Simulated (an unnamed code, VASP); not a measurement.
# HfS2 in two plane-wave programs, part 2 of 3

Aim: how closely do two programs agree when they are given the same cell, functional and k mesh? The cell is taken from a series of runs on this material, whose earlier steps may have relaxed, scaled, displaced or heated it; both programs get it as it stands.

VASP 6.6.1 and the unnamed code.

So far: The structure; VASP: zone-centre phonons, LDA, pair 1.

### Step 2. VASP: zone-centre phonons, LDA, pair 1 (continued)

Level of this step: LDA; plane waves and PAW (Hf_pv, S) (VASP).

Numbers of over 12 decimals in the logs are rounded to 6 here.

From OUTCAR (step 2):

```text
ion  position               nearest neighbor table
   1  0.000  0.000  0.000-   2 2.51   3 2.51   3 2.51   2 2.51   2 2.51   3 2.51
   2  0.667  0.333  0.745-   1 2.51   1 2.51   1 2.51
   3  0.333  0.667  0.255-   1 2.51   1 2.51   1 2.51

  LATTYP: Found a hexagonal cell.
 ALAT       =     3.5597093093
 C/A-ratio  =     1.5962805474

 Subroutine GETGRP returns: Found 12 space group operations
 (whereof 12 operations were pure point group operations)

The static configuration has the point symmetry D_3d.

 Found     24 irreducible k-points:

   k-points           NKPTS =     24   k-points in BZ     NKDIM =     24   number of bands    NBANDS=     17

   dimension x,y,z NGX =    28 NGY =   28 NGZ =   42
   dimension x,y,z NGXF=    56 NGYF=   56 NGZF=   84

   ENCUT  =  500.0 eV  36.75 Ry    6.06 a.u.   6.49  6.49 10.36*2*pi/ulx,y,z

   NELECT =      22.0000    total number of electrons

 k-points in reciprocal lattice and weights: Automatic mesh
   0.00000000  0.00000000  0.00000000       0.007
   0.16666667  0.00000000  0.00000000       0.042
   0.33333333  0.00000000  0.00000000       0.042
   0.50000000  0.00000000  0.00000000       0.021
   0.16666667  0.16666667  0.00000000       0.042
   0.33333333  0.16666667  0.00000000       0.083
   0.33333333  0.33333333  0.00000000       0.014
   0.00000000  0.00000000  0.25000000       0.014
   0.16666667  0.00000000  0.25000000       0.042
[...]
0.33333333  0.16666667  0.50000000       0.083
   0.33333333  0.33333333  0.50000000       0.014

 average (electrostatic) potential at core
       1 -38.6773       2 -87.1576       3 -87.1576

  Total       -0.1265427     -0.1265427     -0.2269813      0.0000000      0.0000000     -0.0000000
  in kB       -3.2513539     -3.2513539     -5.8319950      0.0000000      0.0000000     -0.0000000
  external PRESSURE =      -4.1115676 kB  Pullay stress =       0.0000000 kB

  energy-cutoff  :      500.00
  volume of cell :       62.36
      direct lattice vectors                 reciprocal lattice vectors
     3.559709309  0.000000000  0.000000000     0.280921815  0.162190286  0.000000000
    -1.779854655  3.082798692  0.000000000     0.000000000  0.324380571  0.000000000
     0.000000000  0.000000000  5.682294725     0.000000000  0.000000000  0.175985240

 POSITION                                       TOTAL-FORCE (eV/Angst)
 -----------------------------------------------------------------------------------
      0.00000      0.00000      0.00000         0.000000      0.000000      0.000000
      1.77985      1.02760      4.23600        -0.000000     -0.000000      0.071833
     -0.00000      2.05520      1.44629        -0.000000      0.000000     -0.071833
 -----------------------------------------------------------------------------------
    total drift:                               -0.000000      0.000000      0.000000

 MACROSCOPIC STATIC DIELECTRIC TENSOR (including local field effects in DFT)
 ------------------------------------------------------
          15.131530    -0.000000     0.000000
          -0.000000    15.131530     0.000000
           0.000000    -0.000000     6.862071
 ------------------------------------------------------

 PIEZOELECTRIC TENSOR (including local field effects)  for field in x, y, z        (C/m^2)
          XX          YY          ZZ          XY          YZ          ZX
  --------------------------------------------------------------------------------
  x     0.00000     0.00000     0.00000     0.00000     0.00000     0.00000
  y     0.00000     0.00000     0.00000     0.00000     0.00000     0.00000
  z     0.00000     0.00000     0.00000     0.00000     0.00000     0.00000

 BORN EFFECTIVE CHARGES (including local field effects) (in |e|, cummulative output)
 ---------------------------------------------------------------------------------
 ion    1
    1     7.97710    -0.00000     0.00000
    2    -0.00000     7.97710     0.00000
    3     0.00000    -0.00000     2.21310
 ion    2
    1    -3.98855     0.00000     0.00000
    2     0.00000    -3.98855     0.00000
    3     0.00000    -0.00000    -1.10655
 ion    3
    1    -3.98855     0.00000     0.00000
    2     0.00000    -3.98855     0.00000
    3    -0.00000    -0.00000    -1.10655

 Eigenvectors and eigenvalues of the dynamical matrix
 ----------------------------------------------------

   1 f  =    9.977268 THz    62.689023 2PiTHz  332.805834 cm-1    41.262646 meV
             X         Y         Z           dx          dy          dz
      0.000000  0.000000  0.000000    -0.000000   -0.000000    0.000000
      1.779855  1.027600  4.236003    -0.000000    0.000000   -0.707107
     -0.000000  2.055199  1.446292     0.000000   -0.000000    0.707107

   2 f  =    9.203595 THz    57.827893 2PiTHz  306.998886 cm-1    38.062994 meV
             X         Y         Z           dx          dy          dz
      0.000000  0.000000  0.000000    -0.000000   -0.000000    0.514287
      1.779855  1.027600  4.236003    -0.000000    0.000000   -0.606427
     -0.000000  2.055199  1.446292     0.000000   -0.000000   -0.606427

   3 f  =    7.858138 THz    49.374140 2PiTHz  262.119285 cm-1    32.498635 meV
             X         Y         Z           dx          dy          dz
      0.000000  0.000000  0.000000     0.000000   -0.000000   -0.000000
      1.779855  1.027600  4.236003    -0.640509    0.299581    0.000000
     -0.000000  2.055199  1.446292     0.640509   -0.299581    0.000000

   4 f  =    7.858138 THz    49.374140 2PiTHz  262.119285 cm-1    32.498635 meV
             X         Y         Z           dx          dy          dz
      0.000000  0.000000  0.000000     0.000000    0.000000   -0.000000
      1.779855  1.027600  4.236003     0.299581    0.640509   -0.000000
     -0.000000  2.055199  1.446292    -0.299581   -0.640509   -0.000000

   5 f  =    4.222668 THz    26.531808 2PiTHz  140.853056 cm-1    17.463545 meV
             X         Y         Z           dx          dy          dz
      0.000000  0.000000  0.000000     0.465489   -0.217717    0.000000
      1.779855  1.027600  4.236003    -0.549466    0.256995   -0.000000
     -0.000000  2.055199  1.446292    -0.549466    0.256995   -0.000000

   6 f  =    4.222668 THz    26.531808 2PiTHz  140.853056 cm-1    17.463545 meV
             X         Y         Z           dx          dy          dz
      0.000000  0.000000  0.000000     0.217717    0.465489   -0.000000
      1.779855  1.027600  4.236003    -0.256995   -0.549466   -0.000000
     -0.000000  2.055199  1.446292    -0.256995   -0.549466   -0.000000

   7 f/i=    0.001188 THz     0.007462 2PiTHz    0.039613 cm-1     0.004911 meV
             X         Y         Z           dx          dy          dz
      0.000000  0.000000  0.000000    -0.750473    0.415584    0.000000
      1.779855  1.027600  4.236003    -0.317887    0.176034    0.000000
     -0.000000  2.055199  1.446292    -0.317887    0.176034    0.000000

   8 f/i=    0.001188 THz     0.007462 2PiTHz    0.039613 cm-1     0.004911 meV
             X         Y         Z           dx          dy          dz
      0.000000  0.000000  0.000000     0.415584    0.750473    0.000000
      1.779855  1.027600  4.236003     0.176034    0.317887    0.000000
     -0.000000  2.055199  1.446292     0.176034    0.317887    0.000000

   9 f/i=    0.001698 THz     0.010667 2PiTHz    0.056632 cm-1     0.007021 meV
             X         Y         Z           dx          dy          dz
      0.000000  0.000000  0.000000    -0.000000   -0.000000    0.857618
      1.779855  1.027600  4.236003    -0.000000   -0.000000    0.363656
     -0.000000  2.055199  1.446292    -0.000000   -0.000000    0.363656

 MACROSCOPIC STATIC DIELECTRIC TENSOR IONIC CONTRIBUTION
 ------------------------------------------------------
          53.673994    -0.000000     0.000000
          -0.000000    53.673994    -0.000000
           0.000000    -0.000000     0.868893
 ------------------------------------------------------

 ELASTIC MODULI CONTR FROM IONIC RELAXATION (kBar)
 Direction    XX          YY          ZZ          XY          YZ          ZX
 --------------------------------------------------------------------------------
 XX        -530.7932   -325.3899   -692.2076      0.0000    296.4625     -0.0000
 YY        -325.3899   -530.7932   -692.2076      0.0000   -296.4625      0.0000
 ZZ        -692.2076   -692.2076  -1119.2732      0.0000      0.0000      0.0000
 XY           0.0000      0.0000      0.0000   -102.7017      0.0000    271.3133
 YZ         296.4625   -296.4625      0.0000      0.0000   -855.7796      0.0000
 ZX          -0.0000      0.0000      0.0000    271.3133      0.0000   -716.7449
 --------------------------------------------------------------------------------

 PIEZOELECTRIC TENSOR IONIC CONTR  for field in x, y, z        (C/m^2)
          XX          YY          ZZ          XY          YZ          ZX
  --------------------------------------------------------------------------------
  x    -0.00000     0.00000    -0.00000     0.00000     0.00000    -0.00000
  y    -0.00000     0.00000    -0.00000    -0.00000     0.00000     0.00000
  z     0.00000     0.00000     0.00000    -0.00000    -0.00000     0.00000
```

The dielectric response converges more slowly with the mesh than energies do, so tensor and charges may still move on a finer one. Harder data sets than Hf_pv exist (the GW ones), and pressures, volumes and forces can shift noticeably with them.

### Step 3. The unnamed code: zone-centre phonons, LDA, pair 1

The unnamed code runs on its PAW soft_1 files.

The same cell, functional (in two slightly different forms) and mesh now go to the unnamed code.

Input file input.yaml:

```yaml
crystal:
  lattice:
    - [3.5597093093, 0.0, 0.0]
    - [-1.7798546547, 3.0827986919, 0.0]
    - [0.0, 0.0, 5.682294725]
  atoms:
    - { symbol: Hf, position: [0.0, 0.0, 0.0] }
    - { symbol: S, position: [0.6666666667, 0.3333333333, 0.7454739551] }
    - { symbol: S, position: [0.3333333333, 0.6666666667, 0.2545260449] }
kpoints:
  mp_grid: { grid: [6, 6, 4] }
hamiltonian:
  xc: lda
  pseudopotentials: { kind: paw, paw: { folder: soft_1 }, xc_functional: pbe }
scf:
  occupations: { method: fixed }
output:
  eigenvalues: true
basis:
  ecutwfc: 260.0
phonons:
  method: dfpt
  dielectric: true
  rigid_motions: translations
```

Launch:

```sh
$ dft run input.yaml --threads 4 --pin off --max-ram 8192MiB --backend cpu --events-out ev --progress --plain --runs-dir out
```

Log:

```text
Warning: basis.ecutwfc = 260 eV is below the records' recommended 420 eV, and the density's cutoff is lower with it unless basis.ecutrho_ratio is high enough to keep the records' density cutoff: compare with a run at a higher cutoff
Engine: dft, x86_64-unknown-linux-gnu
Pseudopotentials: kind: paw
Pseudopotential: Hf, paw, valence charge 26, recommended cutoff 420 eV (normal), soft_1/Hf.paw
Pseudopotential: S, paw, valence charge 6, recommended cutoff 420 eV (normal), soft_1/S.paw
Functional definition: SPW92
[... 13 lines left out ...]
PAW one-centre angular grid: S, 110 points (default); XC on 64 Gauss nodes
Initial density: superposition of atomic densities (chi_scale 0.1, normalization cell, long waves kept (reshape's long-wave potential 0.06 eV rms))
Initial wavefunctions: pseudopotential atomic-orbital guess
Functional: x = slater, c = lda
SCF iter   1: F=—  HF=-17222.567179 eV  |F-HF|=—  |Δ(HF+E_count)|=         —  Δρ=6.54e-2  dr2=8.89e0  ethr=3.10e-3  ⟨swp⟩=4.7  Hψ=4182  notcnv=0  defer=65
preconditioner: auto → Resta (q_TF=auto, 2.512 Å⁻¹)  ε∞=5.3  [insulator: Δε(μ)=0.108 eV  Ē_g=12.460 eV  n_scr=22 (ndim 8)  ℏωp=25.8 eV  f_vac=0.010  ε∞_Penn≈5.3]
SCF iter   2: F=—  HF=-17220.801195 eV  |F-HF|=—  |Δ(HF+E_count)|=    1.77e0  Δρ=2.50e-2  dr2=7.12e-1  ethr=3.10e-3  ⟨swp⟩=3.0  Hψ=1910  notcnv=0  defer=73
SCF iter   3: F=—  HF=-17220.534900 eV  |F-HF|=—  |Δ(HF+E_count)|=   2.66e-1  Δρ=1.05e-2  dr2=1.11e-1  ethr=1.87e-3  ⟨swp⟩=2.0  Hψ=1444  notcnv=0  defer=79
SCF iter   4: F=—  HF=-17220.501086 eV  |F-HF|=—  |Δ(HF+E_count)|=   3.38e-2  Δρ=2.76e-3  dr2=5.10e-3  ethr=2.92e-4  ⟨swp⟩=2.0  Hψ=1467  notcnv=0  defer=89
SCF iter   5: F=—  HF=-17220.501066 eV  |F-HF|=—  |Δ(HF+E_count)|=   2.03e-5  Δρ=6.27e-4  dr2=3.12e-4  ethr=1.34e-5  ⟨swp⟩=2.3  Hψ=1610  notcnv=0  defer=91
SCF iter   6: F=—  HF=-17220.501093 eV  |F-HF|=—  |Δ(HF+E_count)|=   2.72e-5  Δρ=1.37e-4  dr2=1.93e-5  ethr=8.20e-7  ⟨swp⟩=2.0  Hψ=1355  notcnv=0  defer=66
SCF iter   7: F=—  HF=-17220.501105 eV  |F-HF|=—  |Δ(HF+E_count)|=   1.14e-5  Δρ=3.56e-5  dr2=1.18e-6  ethr=5.07e-8  ⟨swp⟩=2.1  Hψ=1336  notcnv=0  defer=36
SCF iter   8: F=—  HF=-17220.501101 eV  |F-HF|=—  |Δ(HF+E_count)|=   3.61e-6  Δρ=9.77e-6  dr2=6.23e-8  ethr=3.10e-9  ⟨swp⟩=2.0  Hψ=1963  notcnv=0  defer=5
SCF iter   9: F=—  HF=-17220.501101 eV  |F-HF|=—  |Δ(HF+E_count)|=   1.15e-8  Δρ=1.90e-6  dr2=2.94e-9  ethr=1.64e-10  ⟨swp⟩=2.1  Hψ=1783  notcnv=0  defer=5
SCF iter  10: F=—  HF=-17220.501101 eV  |F-HF|=—  |Δ(HF+E_count)|=  9.90e-10  Δρ=6.12e-7  dr2=3.27e-10  ethr=7.73e-12  ⟨swp⟩=2.1  Hψ=1401  notcnv=0  defer=5
SCF iter  11: F=-17220.501101 eV  HF=-17220.501101 eV  |F-HF|=1.82e-11  |Δ(HF+E_count)|=  3.64e-12  Δρ=1.32e-7  dr2=2.26e-11  ethr=1.00e-12  ⟨swp⟩=9.4  Hψ=6169  notcnv=0
SCF 1 converged in 11 iterations: F = -17220.501101 eV  dr2 = 2.26e-11
  greatest PAW one-centre occupation: 0.999 electrons in one spin orbital (limit 2), on the Hf atom at site 0 (counted from 0), in its partial waves of l = 0
NSCF: frozen V_eff on 13 k-points
DFPT response loops at Γ: preconditioner auto → Resta (q_TF=auto, 2.512 Å⁻¹)  ε∞=10.7 (no band partly filled); β = 1.00, the filter's whole step (`scf.mixing.beta` (0.50) is not read by the response loops at its default; to damp them type it under 1.00, their step now; it binds the ground state too); Broyden in place of MSR1
── the response to a field inside a basis, on 14×14×8 k-points: an SCF that follows is theirs, and a resumed run solves both again ──
Bands: 20, of which v1, the nominal top of the filled ones, is band 19 counted from 1 (18 counted from 0)
k-points: 420 of 1568 (irreducible under 4 space group operations)
Initial density: handed on by an earlier stage of this run
Initial wavefunctions: pseudopotential atomic-orbital guess (no wavefunctions were taken with the density)
Eigensolver: Dense (420 Hₖ)
SCF iter   1: F=—  HF=-17221.357571 eV  |F-HF|=—  |Δ(HF+E_count)|=         —  Δρ=8.32e-3  dr2=2.22e-2  ethr=1.00e-1
preconditioner: auto → Resta (q_TF=auto, 2.512 Å⁻¹)  ε∞=6.8  [insulator: Δε(μ)=0.657 eV  Ē_g=10.725 eV  n_scr=22 (ndim 8)  ℏωp=25.8 eV  f_vac=0.030  ε∞_Penn≈6.8]
SCF iter   2: F=—  HF=-17221.152660 eV  |F-HF|=—  |Δ(HF+E_count)|=   2.05e-1  Δρ=6.85e-3  dr2=3.17e-2  ethr=5.84e-5
SCF iter   3: F=—  HF=-17221.146517 eV  |F-HF|=—  |Δ(HF+E_count)|=   6.14e-3  Δρ=2.58e-3  dr2=3.33e-3  ethr=5.84e-5
SCF iter   4: F=—  HF=-17221.145039 eV  |F-HF|=—  |Δ(HF+E_count)|=   1.48e-3  Δρ=7.53e-4  dr2=4.22e-4  ethr=8.77e-6
SCF iter   5: F=—  HF=-17221.144834 eV  |F-HF|=—  |Δ(HF+E_count)|=   2.05e-4  Δρ=1.12e-4  dr2=7.16e-6  ethr=1.11e-6
SCF iter   6: F=—  HF=-17221.144836 eV  |F-HF|=—  |Δ(HF+E_count)|=   2.17e-6  Δρ=2.36e-5  dr2=3.52e-7  ethr=1.88e-8
SCF iter   7: F=-17221.144836 eV  HF=-17221.144836 eV  |F-HF|=3.07e-9  |Δ(HF+E_count)|=   5.98e-8  Δρ=3.87e-6  dr2=1.22e-8  ethr=9.26e-10
SCF 1 converged in 7 iterations: F = -17221.144836 eV  dr2 = 1.22e-8
  greatest PAW one-centre occupation: 0.998 electrons in one spin orbital (limit 2), on the Hf atom at site 0 (counted from 0), in its partial waves of l = 3
DFPT response loops at Γ: preconditioner auto → Resta (q_TF=auto, 2.512 Å⁻¹)  ε∞=9.4 (no band partly filled); β = 1.00, the filter's whole step (`scf.mixing.beta` (0.50) is not read by the response loops at its default; to damp them type it under 1.00, their step now; it binds the ground state too); Broyden in place of MSR1
WARN: field response: ε∞ stands inside a basis, on 14×14×8 points; the force constants stand on the 6×6×4 k-mesh, whose period is 9.98 times the interband length at k = (0.0000, -0.5000, 0.0000), direct gap 2.325 eV, under 14: take them and everything formed from them as unconverged, and compare with a denser kpoints.mp_grid
SCF converged after 11 iterations
Free energy (F): -17220.501101 eV
Harris-Foulkes:  -17220.501101 eV  (|F-HF|=1.82e-11)
Internal energy: -17220.501101 eV  (E = F + TS)
E sigma→0 (E₀):  -17220.501101 eV
Fermi energy:    9.497175 eV
--- Per-component energies (eV) ---
  E_band       = -227.803399
  E_kinetic    = 623.227009
  E_local      = -9203.281989  (includes V_loc(G=0)·N_el)
  E_nonlocal   = 172.717161
  E_hartree    = 4376.223789
  E_xc         = -441.723941
  E_vxc        = -422.038311  (∫ρ·V_xc dr)
  E_paw        = -8637.221314  (= ΣΔE_a)
  E_vpaw       = -150.875431  (= ΣTr[D̂ρ^β])
  E_aug_tail   = 0.000230  (compensation charges beyond the density's cutoff)
  E_ewald      = -4113.205530
  E_core_change = 2.763483  (= ΣΔE_core)
  E_smearing   = -0.000000  (= −TS)
  E_closure    = 0.000000  (closes the sum)
  Σ components = -17220.501101   (vs F -17220.501101, Δ=0.00e0)
--- Band table (eV; the first three rows and the last of 47) ---
  k-point 0: bands = [... 15 lower, 6.3768, 9.3211, 9.3211, 9.4972, 11.0809, 11.0809, 11.6187, 14.5583]
  k-point 1: bands = [... 15 lower, 6.4068, 8.3830, 9.2117, 9.2117, 11.0520, 11.0520, 11.9180, 14.8574]
  k-point 2: bands = [... 15 lower, 6.4383, 7.1214, 9.1071, 9.1071, 11.0245, 11.0245, 12.0232, 15.2011]
  k-point 46: bands = [... 15 lower, 6.4533, 6.7729, 7.1110, 7.6439, 11.2757, 12.4973, 13.3453, 14.7649]
--- Phonons (Γ-DFPT): 4 representative perturbations + reference, on 47 of 144 k-points (Σ response iterations 13) ---
  k mesh reduced under 2 symmetry operations, with k and −k counted as one. Each operation leaves every solved perturbation unchanged. A smaller set is not considered because the run solves the response to a homogeneous field
  ASR residual: 8.781e-5 → 0.000e0 eV/Å²; symmetrization residual: 3.704e-6 eV/Å²
  ASR residual per site (eV/Å²): 6.03e-5 8.78e-5 8.78e-5
  Γ frequencies (cm⁻¹): 0.00 0.00 0.00 141.33 141.33 264.45 264.45 306.95 334.25
  ε∞ (high-frequency dielectric tensor):
       12.197806     0.000000    -0.000000
       -0.000000    12.197806    -0.000000
       -0.000000    -0.000000     6.744692
  ε⁰ (static dielectric tensor: ions relaxed, cell fixed):
       52.543344     0.000000    -0.000000
        0.000000    52.543344    -0.000000
       -0.000000    -0.000000     7.529833
  ε⁰ − ε∞ (ionic part):
       40.345538     0.000000    -0.000000
        0.000000    40.345538    -0.000000
       -0.000000    -0.000000     0.785141
  softest optical mode at Γ: 141.33 cm⁻¹; the repairs (sum rule, projections) moved no ω² at Γ by more than (1.01 cm⁻¹)²
  Born effective charges Z* (e; rows j = field, columns β = displacement):
    site 0:
         6.94106   -0.00000    0.00000
         0.00000    6.94106   -0.00000
         0.00000   -0.00000    2.10289
    site 1:
        -3.47053    0.00000   -0.00000
        -0.00000   -3.47053    0.00000
        -0.00000    0.00000   -1.05145
    site 2:
        -3.47053    0.00000   -0.00000
        -0.00000   -3.47053    0.00000
        -0.00000    0.00000   -1.05145
  Z* charge neutrality: 7.291e-3 e pre-enforcement
  solved inside a basis spanned on kpoints, on 14×14×8 k-points, its susceptibility summed on 16×16×10: ε∞ is read to err by 6.7e-2, Z* by 7.8e-2 e (field_mesh: kpoints solves on kpoints); Z* is corrected for what the basis lacks
  optical modes at Γ without the LO–TO term, one row a degenerate level:
      ω (cm⁻¹)  modes    IR ((D/Å)²/amu)
        141.33      2            47.1246
        264.45      2             0.0000
        306.95      1             2.1627
        334.25      1             0.0000
  optical modes at Γ + LO–TO along q̂ = [1.0000, 0.0000, 0.0000]:
      ω (cm⁻¹)  modes    IR ((D/Å)²/amu)
        141.33      1            23.5623
        264.45      2             0.0000
[...]
optical modes at Γ + LO–TO along q̂ = [0.0000, 1.0000, 0.0000]:
      ω (cm⁻¹)  modes    IR ((D/Å)²/amu)
[...]
264.45      2             0.0000
        293.34      1            23.5623
        306.95      1             2.1627
        334.25      1             0.0000
  optical modes at Γ + LO–TO along q̂ = [0.0000, 0.0000, 1.0000]:
      ω (cm⁻¹)  modes    IR ((D/Å)²/amu)
        141.33      2            47.1246
        264.45      2             0.0000
        324.32      1             2.1627
        334.25      1             0.0000
```

The job ended after 3.1 min (4 threads of Intel Xeon at 2.50GHz (Skylake/Cascade Lake), shared host; peak memory 2.6 GiB).

In the SCF lines HF is the Harris–Foulkes energy and dr2 the Hartree energy of the density residual, in eV; the loop may stop once dr2 is under the threshold and the program's other checks hold. Hψ counts applications of the Hamiltonian.

### Going back: too coarse a k mesh for the dielectric tensor

The dielectric tensor of VASP's phonon run of HfS2 at LDA with 20.79 Å³ of cell an atom comes from a 6×6×4 mesh. It converges far more slowly with the k mesh than the energy does, because the transitions with the least energy weigh most and often lie in a small part of the zone. VASP doesn't warn of that, so only denser meshes can show it.

The rerun has a denser mesh (without the modes, to save time). Changes to INCAR:

```diff
-IBRION = 8
```

KPOINTS:

```
Automatic mesh
0
Gamma
24 24 16
0 0 0
```

VASP rounds the bands to 24 for these ranks. The runs of the test:

| run | k mesh | ε∞ xx | Born charge xx of the first Hf (e) | Born charge zz of the first Hf (e) | Born charge xx of the first S (e) |
| --- | --- | --- | --- | --- | --- |
| first run | 6×6×4 | 15.132 | 7.977 | 2.213 | -3.989 |
| the same again | 6×6×4 | 15.131 | 7.977 | 2.213 | -3.988 |
| test | 9×9×6 | 12.810 | 7.097 | 2.140 | -3.548 |
| test | 12×12×8 | 12.214 | 6.934 | 2.133 | -3.467 |
| test | 18×18×12 | 12.031 | 6.897 | 2.132 | -3.449 |
| rerun | 24×24×16 | 12.021 | 6.896 | 2.132 | -3.448 |

The last two rows agree within 0.010 in ε∞ and 0.002 e, so these results are converged in this setting to about that. The first run was on 2 MPI ranks of Intel Xeon 6975P-C (Granite Rapids), shared host. The new runs used another build of VASP 6.6.1, on 16 MPI ranks of AMD EPYC (Zen 3) in a virtual machine, shared host.

ε∞ xx goes from 15.132 to 12.021 (-20.6 %), the Born charge xx of the first Hf goes from 7.977 to 6.896 e (-13.6 %) and the Born charge zz of the first Hf goes from 2.213 to 2.132 e (-3.7 %). The new values replace the first ones. Whatever else rests on the first run is still printed as it gave it, and may be off too.

(Continued in part 3 of 3.)

[Lines on the potential files, build, host, timing and source positions are cut from VASP's logs without a mark.]

[Logs are printed without paths, hosts, clocks, repeated set-up lines and the standing remarks that a program may print on its own settings, such as how far it seeks lower states.]

[Hosts, paths, dates, database ids (printed as entryN), source tags and the programs' standing remarks are cut or masked in the printed files.]

[VASP runs that did not converge can be left out without a line of their own.]
